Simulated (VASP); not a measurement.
# PmO (P-6m2) in VASP: further runs

Runs on PmO. Level: PBE. Tasks: single point.

Everything below comes from runs of VASP 6.6.1. Logs are shortened: lines on timing, memory, paths and dates and some standing lists are left out, and cuts for length are marked.

## 1. The structure

The structure is hexagonal, space group P-6m2 (No. 187). Conventional cell: a = 3.156 Å, b = 3.156 Å, c = 3.080 Å, α = 90.00°, β = 90.00°, γ = 120.00°. Pm (site symmetry -6m2) has 6 O at 2.39 Å as nearest neighbours. O (site symmetry -6m2) has 6 Pm at 2.39 Å as nearest neighbours.

The cell comes from a database or a generator and needn't be the stable form of this composition.

## 2. Single point, PBE, collinear spin, random start

File INCAR:

```
PREC = Accurate
ENCUT = 520
EDIFF = 1E-7
ISMEAR = 0
SIGMA = 0.05
LREAL = F
LASPH = T
NELM = 100
ALGO = Normal
ISIF = 2
LWAVE = F
LCHARG = T
ISPIN = 2
MAGMOM = -0.36 0
LORBIT = 11
LMAXMIX = 6
GGA = PE
LELF = T
LVHAR = T
```

File KPOINTS:

```
Automatic mesh
0
Gamma
  7 7 6
```

File POSCAR:

```
PmO
1.0
    3.1559110400      0.0000000000      0.0000000000
   -1.5779555200      2.7330991300      0.0000000000
    0.0000000000      0.0000000000      3.0800128100
Pm O
1 1
Direct
    0.0000000000      0.0000000000      0.0000000000
    0.6666666667      0.3333333333      0.5000000000
```

Potentials or basis: VASP PAW PBE potentials, release 64 (Pm, O).

On the command line:

```
> cat potpaw_PBE.64/Pm/POTCAR potpaw_PBE.64/O/POTCAR > POTCAR
> mpirun -np 1 vasp_std > vasp.out
```

OUTCAR:

```text
PREC = Accurate
   ENCUT = 520
   EDIFF = 1E-7
   ISMEAR = 0
   LREAL = F
   LASPH = T
   NELM = 100
   ISIF = 2
   ISPIN = 2
   LORBIT = 11
   GGA = PE

 ion  position               nearest neighbor table
   1  0.000  0.000  0.000-   2 2.39   2 2.39   2 2.39   2 2.39   2 2.39   2 2.39
   2  0.667  0.333  0.500-   1 2.39   1 2.39   1 2.39   1 2.39   1 2.39   1 2.39

  LATTYP: Found a hexagonal cell.
 ALAT       =     3.1559110400
 C/A-ratio  =     0.9759504533

  Lattice vectors:

 A1 = (   3.1559110400,   0.0000000000,   0.0000000000)
 A2 = (  -1.5779555200,   2.7330991300,   0.0000000000)
 A3 = (   0.0000000000,   0.0000000000,   3.0800128100)

Analysis of symmetry for initial positions (statically):
=====================================================================
 Subroutine PRICEL returns:
 Original cell was already a primitive cell.

 Routine SETGRP: Setting up the symmetry group for a
 hexagonal supercell.

 Subroutine GETGRP returns: Found 12 space group operations
 (whereof 12 operations were pure point group operations)
 out of a pool of 24 trial point group operations.

The static configuration has the point symmetry D_3h.

Analysis of symmetry for dynamics (positions and initial velocities):
=====================================================================
 Subroutine PRICEL returns:
 Original cell was already a primitive cell.

 Routine SETGRP: Setting up the symmetry group for a
 hexagonal supercell.

 Subroutine GETGRP returns: Found 12 space group operations
 (whereof 12 operations were pure point group operations)
 out of a pool of 24 trial point group operations.

The dynamic configuration has the point symmetry D_3h.

Analysis of structural, dynamic, and magnetic symmetry:
=====================================================================
 Subroutine PRICEL returns:
 Original cell was already a primitive cell.

 Routine SETGRP: Setting up the symmetry group for a
 hexagonal supercell.

 Subroutine GETGRP returns: Found 12 space group operations
 (whereof 12 operations were pure point group operations)
 out of a pool of 24 trial point group operations.

The overall configuration has the point symmetry D_3h.

 Subroutine INISYM returns: Found 12 space group operations
 (whereof 12 operations are pure point group operations),
 and found     1 'primitive' translations

----------------------------------------------------------------------------------------

                                     Primitive cell

  volume of cell :      26.5664

[... 134 lines left out ...]
  free energy    TOTEN  =       -17.45946190 eV

  energy without entropy =      -17.45351647  energy(sigma->0) =      -17.45648918

 E-fermi :  10.3161     XC(G=0): -12.3626

 val. band max:       10.3122636681   @ k =   0.2857   0.2857   0.5000
 cond. band min:      10.3230292560   @ k =   0.4286   0.1429   0.5000
 fundamental gap:      0.0107655878
 Fermi energy:        10.3160953636

 spin component 1

 k-point     1 :       0.0000    0.0000    0.0000
  band No.  band energies     occupation
      1     -26.6950      1.00000
      2      -9.2660      1.00000
      3      -6.6763      1.00000
      4      -6.2484      1.00000
      5      -6.2484      1.00000
      6       5.5568      1.00000
      7       5.5568      1.00000
      8       6.5852      1.00000
      9       9.5930      1.00000
     10      11.5331      0.00000
     11      13.0116      0.00000
     12      13.0116      0.00000
     13      13.4500      0.00000
     14      13.4500      0.00000
[... 379 lines left out ...]
      3      -8.0337      1.00000
      4      -7.7975      1.00000
      5      -6.9126      1.00000
      6       3.7957      1.00000
      7       5.3456      1.00000
      8       6.4878      1.00000
      9      12.6665      0.00000
     10      13.0002      0.00000
     11      13.1190      0.00000
     12      13.1608      0.00000
     13      13.3443      0.00000
     14      13.3912      0.00000

 [... further k-points ...]

 spin component 2

 k-point     1 :       0.0000    0.0000    0.0000
  band No.  band energies     occupation
      1     -28.7782      1.00000
      2      -9.2907      1.00000
      3      -8.2600      1.00000
      4      -7.9018      1.00000
      5      -7.9018      1.00000
      6       5.3967      1.00000
      7       5.3967      1.00000
      8       6.3925      1.00000
      9       8.1845      1.00000
     10       9.4303      1.00000
     11      10.0333      1.00000
     12      10.0333      1.00000
     13      10.2396      0.98477
     14      10.3711      0.05987
[... 379 lines left out ...]
      3      -9.5424      1.00000
      4      -9.3702      1.00000
      5      -7.8364      1.00000
      6       3.5550      1.00000
      7       5.0906      1.00000
      8       6.2989      1.00000
      9       9.5866      1.00000
     10       9.7260      1.00000
     11       9.9281      1.00000
     12      10.2047      0.99919
     13      10.2931      0.74268
     14      10.4297      0.00066

 [... further k-points ...]
[... 5 lines left out ...]
  --------------------------------------------------------------------------------------
  -------------------------------------------------------------------------------------
  Total        5.4243190      5.4243190      4.3417749      0.0000000     -0.0000000      0.0000000
  in kB      327.1320866    327.1320859    261.8455659      0.0000000     -0.0000000      0.0000000
  external PRESSURE =     305.3699128 kB  Pullay stress =       0.0000000 kB

 VOLUME and BASIS-vectors are now :
 -----------------------------------------------------------------------------
  energy-cutoff  :      520.00
  volume of cell :       26.57
      direct lattice vectors                 reciprocal lattice vectors
     3.155911040  0.000000000  0.000000000     0.316865712  0.182942505  0.000000000
    -1.577955520  2.733099130  0.000000000     0.000000000  0.365885009  0.000000000
     0.000000000  0.000000000  3.080012810     0.000000000  0.000000000  0.324673974

 POSITION                                       TOTAL-FORCE (eV/Angst)
 -----------------------------------------------------------------------------------
      0.00000      0.00000      0.00000        -0.000000     -0.000000      0.000000
      1.57796      0.91103      1.54001         0.000000      0.000000      0.000000
 -----------------------------------------------------------------------------------
    total drift:                               -0.000000      0.000000      0.000000

  FREE ENERGIE OF THE ION-ELECTRON SYSTEM (eV)
  ---------------------------------------------------
  free  energy   TOTEN  =       -17.4594618966 eV

  energy  without entropy=      -17.4535164713  energy(sigma->0) =      -17.45648918

 total charge

# of ion       s       p       d       f       tot
--------------------------------------------------
    1        2.018   5.595   0.656   4.412  12.681
    2        1.569   3.486   0.000   0.000   5.055
--------------------------------------------------
tot          3.586   9.081   0.656   4.412  17.736

 magnetization (x)

# of ion       s       p       d       f       tot
--------------------------------------------------
    1        0.004  -0.028  -0.228  -4.293  -4.545
    2        0.002   0.065   0.000   0.000   0.067
--------------------------------------------------
tot          0.006   0.037  -0.228  -4.293  -4.478
```

Wall time 23 s (1 thread of Intel Xeon 6975P-C (Granite Rapids), shared host); peak memory 0.17 GiB.

What came out:

```yaml
Free_energy: -17.4595 eV
Pressure: 30.5 GPa
Net_moment: -4.91 μB per cell
Site_moments: Pm -4.54; O +0.07 μB
Valence_electrons_inside_the_program's_atomic_spheres: Pm 12.68; O 5.05
```

Levels at points of the mesh, in eV from the Fermi level:
Spin up:
```csv
k point,band 4,band 5,band 6,band 7,band 8,band 9,band 10,band 11,band 12,band 13
"(0.00, 0.00, 0.00)",-16.56,-16.56,-4.76,-4.76,-3.73,-0.72,1.22,2.70,2.70,3.13
"(0.00, 0.00, 0.50)",-16.23,-15.06,-6.48,-4.85,-4.85,1.71,2.68,3.19,3.19,3.26
```
Spin down:
```csv
k point,band 9,band 10,band 11,band 12,band 13,band 14
"(0.00, 0.00, 0.00)",-2.13,-0.89,-0.28,-0.28,-0.08,0.06
"(0.00, 0.00, 0.50)",-0.84,-0.71,-0.07,0.06,0.06,0.35
```

Caveat: the magnetic or orbital state may not be the lowest; the pressure on the cell as given is tens of GPa; the bands computed are all filled at some k points, so no gap is given; spin-orbit coupling is left out, which moves the levels of the heavy elements; without U or exact exchange the f levels are misplaced, which can close gaps and shift moments and volumes. The state reached can hang on the start; a lower one may exist.

## 3. Single point, PBE, non-collinear spin, random start

File INCAR:

```
  ALGO = Normal
  EDIFF = 1E-7
  ENCUT = 520
  GGA = PE
  ISIF = 2
  ISMEAR = 0
  LASPH = True
  LCHARG = False
  LMAXMIX = 6
  LNONCOLLINEAR = True
  LORBIT = 11
  LREAL = False
  LWAVE = False
  MAGMOM = 1.233 1.758 0.954 0 0 0
  NBANDS = 33
  NELM = 150
  PREC = Accurate
  SIGMA = 0.05
```

File KPOINTS:

```
k-points
0
Gamma
  7 7 6
```

POSCAR is that of step 2.

Potentials or basis: VASP PAW PBE potentials, release 64 (Pm, O).

On the command line:

```
> cat potpaw_PBE.64/Pm/POTCAR potpaw_PBE.64/O/POTCAR > POTCAR
> mpirun -np 1 vasp_ncl > vasp.out
```

It took 14 min on 1 thread of Intel Xeon 6975P-C (Granite Rapids), shared host; peak memory 0.51 GiB.

The run converged. Its results:

```yaml
Free_energy: -17.4611 eV
Pressure: 30.4 GPa
Band_gap_on_the_k_mesh: none (metal or under the smearing width)
Net_moment: 4.91 μB per cell
Valence_electrons_inside_the_program's_atomic_spheres: Pm 12.68; O 5.05
```

Forces on the atoms (eV/Å):
```
Pm  -0.001  0.003  0.000
O    0.001 -0.003  0.000
```

Stress tensor (GPa, compression positive):
```
32.58  0.00  0.00
 0.00 32.58 -0.01
 0.00 -0.01 26.05
```

Levels at points of the mesh, in eV from the Fermi level:
| k point | band 18 | band 19 | band 20 | band 21 | band 22 | band 23 | band 24 | band 25 |
| --- | --- | --- | --- | --- | --- | --- | --- | --- |
| (0.00, 0.00, 0.00) | -0.89 | -0.72 | -0.29 | -0.28 | -0.08 | 0.05 | 0.05 | 0.07 |
| (0.00, 0.00, 0.50) | -0.71 | -0.07 | 0.06 | 0.07 | 0.35 | 0.36 | 1.71 | 2.19 |

Moments on the atoms (μB; x, y, z):
```
Pm   2.40  3.39  1.84
O   -0.04 -0.05 -0.03
```

Caveat: the magnetic or orbital state may not be the lowest; the pressure on the cell as given is tens of GPa; spin-orbit coupling is left out, which moves the levels of the heavy elements; without U or exact exchange the f levels are misplaced, which can close gaps and shift moments and volumes. With open d or f shells a metallic result of PBE can be an artefact of self-interaction; +U or a hybrid may open a gap.

Follow-up:

There is a warning in the output of one of the VASP runs behind these results (PmO, PBE, 7×7×6 mesh):

```
Your highest band is occupied at some k-points! Unless you are
performing a calculation for an insulator or semiconductor, without
unoccupied bands, you have included TOO FEW BANDS!! Please increase
the parameter NBANDS in file INCAR to ensure that the highest band
is unoccupied at all k-points. It is always recommended to include
a few unoccupied bands to accelerate the convergence of
molecular-dynamics runs (even for insulators or semiconductors),
since the presence of unoccupied bands improves wavefunction
prediction and helps to suppress 'band-crossings'.
```

With 14 bands the highest one wasn't always empty. A run without an empty band can't tell whether further states should be occupied, and if they should, its results are off.

So the calculation was run again with this line in the INCAR, all else as before:

```
NBANDS = 20
```

The warning no longer appears.

|  | first run | second run |
| --- | --- | --- |
| energy per atom, σ → 0 (eV) | -8.7282 | -8.7159 |
| pressure (GPa) | 30.54 | 30.10 |
| size of the cell's net moment (μB) | 4.91 | 4.91 |

With the change the energy per atom rises by 0.0123 eV and the pressure falls by 0.44 GPa. The second run ends at a higher free energy than the first, so it may have settled in another state. The other settings and the input cell are as before, and weren't tested.

Both runs used VASP 6.6.1, the later one in a build with local bug fixes that don't change this comparison. The second took 45 s on one core of an Intel Xeon Platinum 8259CL, on a shared host.
